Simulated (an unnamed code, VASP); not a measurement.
# Mo2C: VASP beside the unnamed code

Wanted: the spread between two codes on one cell, functional and k mesh. The cell is taken from a series of runs on this material, whose earlier steps may have relaxed, scaled, displaced or heated it; both programs get it as it stands.

Program: the unnamed code. Level of theory: plane waves, with VASP 6.6.1 beside it; PBEsol. Results are calculated unless marked as measured.

### 1. The structure

The cell holds 3 atoms: 1 C and 2 Mo. Cell: a = 3.019 Å, b = 3.019 Å, c = 28.600 Å, α = 90.0°, β = 90.0°, γ = 120.0°. Vacuum lies along c.

### 2. The unnamed code: zone-centre phonons, PBEsol

The unnamed code runs on its PAW soft_1 files.

Second derivatives magnify differences that forces hide, and they need a tight electronic threshold.

File input.yaml:

```yaml
crystal:
  lattice:
    - [3.0190969056, 0.0, 0.0]
    - [-1.5095484528, 2.6146146167, 0.0]
    - [0.0, 0.0, 28.6]
  atoms:
    - { symbol: C, position: [0.0, 0.0, 0.3496503497] }
    - { symbol: Mo, position: [0.3333333333, 0.6666666667, 0.3888692862] }
    - { symbol: Mo, position: [0.6666666667, 0.3333333333, 0.3104314132] }
  periodic: [true, true, false]
kpoints:
  mp_grid: { grid: [18, 18, 1] }
hamiltonian:
  xc: pbesol
  pseudopotentials: { kind: paw, paw: { folder: soft_1 }, xc_functional: pbe }
scf:
  occupations: { method: methfessel_paxton, width: 0.2 }
output:
  eigenvalues: true
phonons:
  method: dfpt
```

Started as:

```bash
dft run input.yaml --threads 4 --pin off --max-ram 16384MiB --backend cpu --events-out ev --progress --plain --runs-dir out
```

Numbers of over 12 decimals in the logs are rounded to 6 here.

What it wrote:

```text
Warning: crystal.symmetry: narrowed to the stabiliser of the run's FFT grids — unitary ops 12 → 6. A phonons.method: dfpt run fills in the rows of the dynamical matrix that it does not solve by its symmetry operations, which is exact only for operations that map its FFT grids onto themselves: filled in by any other, the frequencies could depend on the order in which like atoms are typed, or, by more than the grids' own error, on where the crystal sits among the grids' points. Excluded: 6 operations. The run can therefore solve more perturbations, solve them on more k-points, or both, and cost more. [rest of the remark cut]
Engine: dft, aarch64-unknown-linux-gnu
Pseudopotentials: kind: paw
Pseudopotential: C, paw, valence charge 4, recommended cutoff 420 eV (normal), soft_1/C.paw
Pseudopotential: Mo, paw, valence charge 14, recommended cutoff 420 eV (normal), soft_1/Mo.paw
Functional definition: PBEsol
  exchange = pbesol_x
  correlation = pbesol_c
Crystal: 3 atoms, lattice volume = 225.762 Å³
Basis set: ecut = 420 eV, 4331 PW (Γ), exchange–correlation on 48×48×384 points (8 copies of the dense FFT grid, shifted against one another)
Bands: 20, of which v1, the nominal top of the filled ones, is band 16 counted from 1 (15 counted from 0)
Symmetry: 12 space group operations
k-points: 91 of 324 (irreducible under 2 space group operations, time reversal used)
Non-local potential: C, projectors of the file, l = 0: 2, l = 1: 2, l = 2: 1
Non-local potential: Mo, projectors of the file, l = 0: 3, l = 1: 2, l = 2: 2, l = 3: 1
PAW form: soft (Blöchl's): semilocal exchange-correlation on the pseudo side does not see the compensation charge
PAW frozen core: C, regenerated for the run's functional, and the local potential with it (the file was generated under x = pbe(κ = 0.804, μ = 0.219515), c = pbe(β = 0.066725))
PAW frozen core: Mo, regenerated for the run's functional, and the local potential with it (the file was generated under x = pbe(κ = 0.804, μ = 0.219515), c = pbe(β = 0.066725))
PAW one-centre angular grid: C, 110 points (default); XC on 64 Gauss nodes
PAW one-centre angular grid: Mo, 590 points (default); XC on 64 Gauss nodes
Initial density: superposition of atomic densities (neutral atoms: chi_scale 0, normalization atom)
Initial wavefunctions: pseudopotential atomic-orbital guess
Functional: x = pbesol(κ = 0.804, μ = 0.123457), c = pbesol(β = 0.046)
SCF iter   1: F=—  HF=-10044.316788 eV  |F-HF|=—  |Δ(HF+E_count)|=         —  Δρ=7.03e-2  dr2=2.23e1  ethr=3.10e-3  ⟨swp⟩=11.9  Hψ=33090  notcnv=0
automatic band count: the SCF goes on with 24 bands, as 20 were too few: they end inside the smearing window of the response
preconditioner: auto → LDOS  [metal: Δε(μ)=0.016 eV  Ē_g=9.167 eV  σ=0.200 eV  W_gap=0.07  n_scr=16 (ndim 8)  ℏωp=9.9 eV  f_vac=0.751  D(μ)=4.03/eV (n_scr^D=16)  β→1.0]
SCF iter   2: F=—  HF=-10039.405693 eV  |F-HF|=—  |Δ(HF+E_count)|=    4.91e0  S|Δr|=    0.00e0  Δρ=2.68e-2  dr2=1.44e0  ethr=3.10e-3  ⟨swp⟩=5.2  Hψ=7501  notcnv=0  defer=190
SCF iter   3: F=—  HF=-10039.205138 eV  |F-HF|=—  |Δ(HF+E_count)|=   2.01e-1  S|Δr|=    0.00e0  Δρ=9.48e-3  dr2=3.59e-1  ethr=3.10e-3  ⟨swp⟩=4.1  Hψ=6457  notcnv=0  defer=187
SCF iter   4: F=—  HF=-10039.106947 eV  |F-HF|=—  |Δ(HF+E_count)|=   9.82e-2  S|Δr|=    0.00e0  Δρ=2.42e-3  dr2=1.53e-2  ethr=1.12e-3  ⟨swp⟩=3.6  Hψ=5202  notcnv=0  defer=187
SCF iter   5: F=—  HF=-10039.105066 eV  |F-HF|=—  |Δ(HF+E_count)|=   1.88e-3  S|Δr|=    0.00e0  Δρ=4.51e-4  dr2=7.06e-4  ethr=4.77e-5  ⟨swp⟩=3.8  Hψ=4673  notcnv=0  defer=187
SCF iter   6: F=—  HF=-10039.105256 eV  |F-HF|=—  |Δ(HF+E_count)|=   1.89e-4  S|Δr|=    0.00e0  Δρ=1.20e-4  dr2=5.73e-5  ethr=2.21e-6  ⟨swp⟩=3.3  Hψ=3843  notcnv=0  defer=187
SCF iter   7: F=—  HF=-10039.105280 eV  |F-HF|=—  |Δ(HF+E_count)|=   2.47e-5  S|Δr|=    0.00e0  Δρ=3.67e-5  dr2=8.96e-6  ethr=1.79e-7  ⟨swp⟩=3.6  Hψ=3834  notcnv=0  defer=187
SCF iter   8: F=—  HF=-10039.105275 eV  |F-HF|=—  |Δ(HF+E_count)|=   4.99e-6  S|Δr|=    0.00e0  Δρ=1.33e-5  dr2=8.47e-7  ethr=2.80e-8  ⟨swp⟩=3.4  Hψ=3641  notcnv=0  defer=187
SCF iter   9: F=—  HF=-10039.105412 eV  |F-HF|=—  |Δ(HF+E_count)|=   1.37e-4  S|Δr|=    0.00e0  Δρ=4.04e-6  dr2=4.00e-8  ethr=2.65e-9  ⟨swp⟩=3.9  Hψ=4506  notcnv=0  defer=187
SCF iter  10: F=—  HF=-10039.105412 eV  |F-HF|=—  |Δ(HF+E_count)|=   4.71e-8  S|Δr|=    0.00e0  Δρ=8.05e-7  dr2=2.00e-9  ethr=1.25e-10  ⟨swp⟩=4.1  Hψ=5058  notcnv=0  defer=187
SCF iter  11: F=—  HF=-10039.105412 eV  |F-HF|=—  |Δ(HF+E_count)|=   4.81e-9  S|Δr|=    0.00e0  Δρ=1.74e-7  dr2=7.55e-11  ethr=6.25e-12  ⟨swp⟩=3.6  Hψ=4465  notcnv=0  defer=187
SCF iter  12: F=—  HF=-10039.105412 eV  |F-HF|=—  |Δ(HF+E_count)|=   1.46e-9  S|Δr|=    0.00e0  Δρ=5.93e-8  dr2=1.66e-11  ethr=1.00e-12  ⟨swp⟩=25.8  Hψ=22323  notcnv=0
SCF iter  13: F=-10039.105412 eV  HF=-10039.105412 eV  |F-HF|=1.02e-10  |Δ(HF+E_count)|=  1.46e-11  S|Δr|=    0.00e0  Δρ=1.51e-8  dr2=4.58e-13  ethr=1.00e-12  ⟨swp⟩=9.2  Hψ=11834  notcnv=0
SCF 1 converged in 13 iterations: F = -10039.105412 eV  dr2 = 4.58e-13
  greatest PAW one-centre occupation: 0.999 electrons in one spin orbital (limit 2), on the Mo atom at site 2 (counted from 0), in its partial waves of l = 0
DFPT response loops at Γ: preconditioner auto → none (partly filled bands, converged f_vac=0.755); β = 0.50; Broyden in place of MSR1
SCF converged after 13 iterations
Stability not checked: this state was not tested for a lower state beside it, because cold or Methfessel-Paxton smearing, or corrected tetrahedra, fill the levels in a way that the test cannot read (fill_not_monotonic; see scf.lower_state_search)
Free energy (F): -10039.105412 eV
Harris-Foulkes:  -10039.105412 eV  (|F-HF|=1.02e-10)
Internal energy: -10039.100022 eV  (E = F + TS)
E sigma→0 (E₀):  -10039.104065 eV
Entropy (-TS):   -0.005390 eV (-1.797 meV/atom)
Fermi energy:    -4.855411 eV
--- Per-component energies (eV) ---
  E_band       = -897.646535
  E_kinetic    = 929.728234
  E_local      = -70203.949351  (includes V_loc(G=0)·N_el)
  E_nonlocal   = 325.341308
  E_hartree    = 34437.062600
  E_xc         = -395.144333
  E_vxc        = -493.580640  (∫ρ·V_xc dr)
  E_paw        = -6404.689717  (= ΣΔE_a)
  E_vpaw       = -329.311309  (= ΣTr[D̂ρ^β])
  E_aug_tail   = 0.000120  (compensation charges beyond the density's cutoff)
  E_ewald      = 31272.111415
  E_core_change = 0.439700  (= ΣΔE_core)
  E_smearing   = -0.005390  (= −TS)
  E_closure    = -0.000000  (closes the sum)
  Σ components = -10039.105412   (vs F -10039.105412, Δ=0.00e0)
--- Band table (eV; the first three rows and the last of 91) ---
  k-point 0: bands = [... 12 lower, -6.5639, -6.4696, -6.4696, -5.6417, -5.5963, -4.7909, -4.7909, -3.5077, ... 4 higher]
  k-point 1: bands = [... 12 lower, -6.6443, -6.5514, -6.4099, -5.6536, -5.5404, -4.8196, -4.8162, -3.4483, ... 4 higher]
  k-point 2: bands = [... 12 lower, -7.0032, -6.5358, -6.2386, -5.8820, -5.4050, -4.8368, -4.7134, -3.3139, ... 4 higher]
  k-point 90: bands = [... 12 lower, -7.7445, -7.0036, -6.1651, -4.9905, -4.0904, -3.2412, -2.6227, -2.4717, ... 4 higher]
  ° read free of the cell's end (the report's vacuum.weakly_bound_levels)
--- Phonons (Γ-DFPT): 6 representative perturbations + reference, on 91 of 324 k-points (Σ response iterations 32) ---
  ASR residual: 2.682e-5 → 0.000e0 eV/Å²; symmetrization residual: 6.222e-6 eV/Å²
  The last average, over the group as it would stand without the narrowing to the FFT grids, took up to 6.816e-7 eV/Å² of the zone centre's force constants
  ASR residual per site (eV/Å²): 2.68e-5 2.34e-5 2.27e-5
  Γ frequencies (cm⁻¹): 0.00 0.00 0.00 162.63 162.63 248.20 639.79 639.79 639.94
  non-analytic LO–TO correction: not included (Born effective charges unavailable; polar crystals: no LO–TO splitting at Γ)
```

Wall time 86 s (4 threads of Arm Neoverse V2, shared host); peak memory 1.6 GiB.

In the SCF lines HF is the Harris–Foulkes energy and dr2 the Hartree energy of the density residual, in eV; the loop may stop once dr2 is under the threshold and the program's other checks hold. Hψ counts applications of the Hamiltonian.

(Part 1 of 2 ends here.)

[Lines on the potential files, build, host, timing and source positions are cut from VASP's logs without a mark.]

[Logs are printed without paths, hosts, clocks, repeated set-up lines and the standing remarks that a program may print on its own settings, such as how far it seeks lower states.]

[Hosts, paths, dates, database ids (printed as entryN), source tags and the programs' standing remarks are cut or masked in the printed files.]

[VASP runs that did not converge can be left out without a line of their own.]
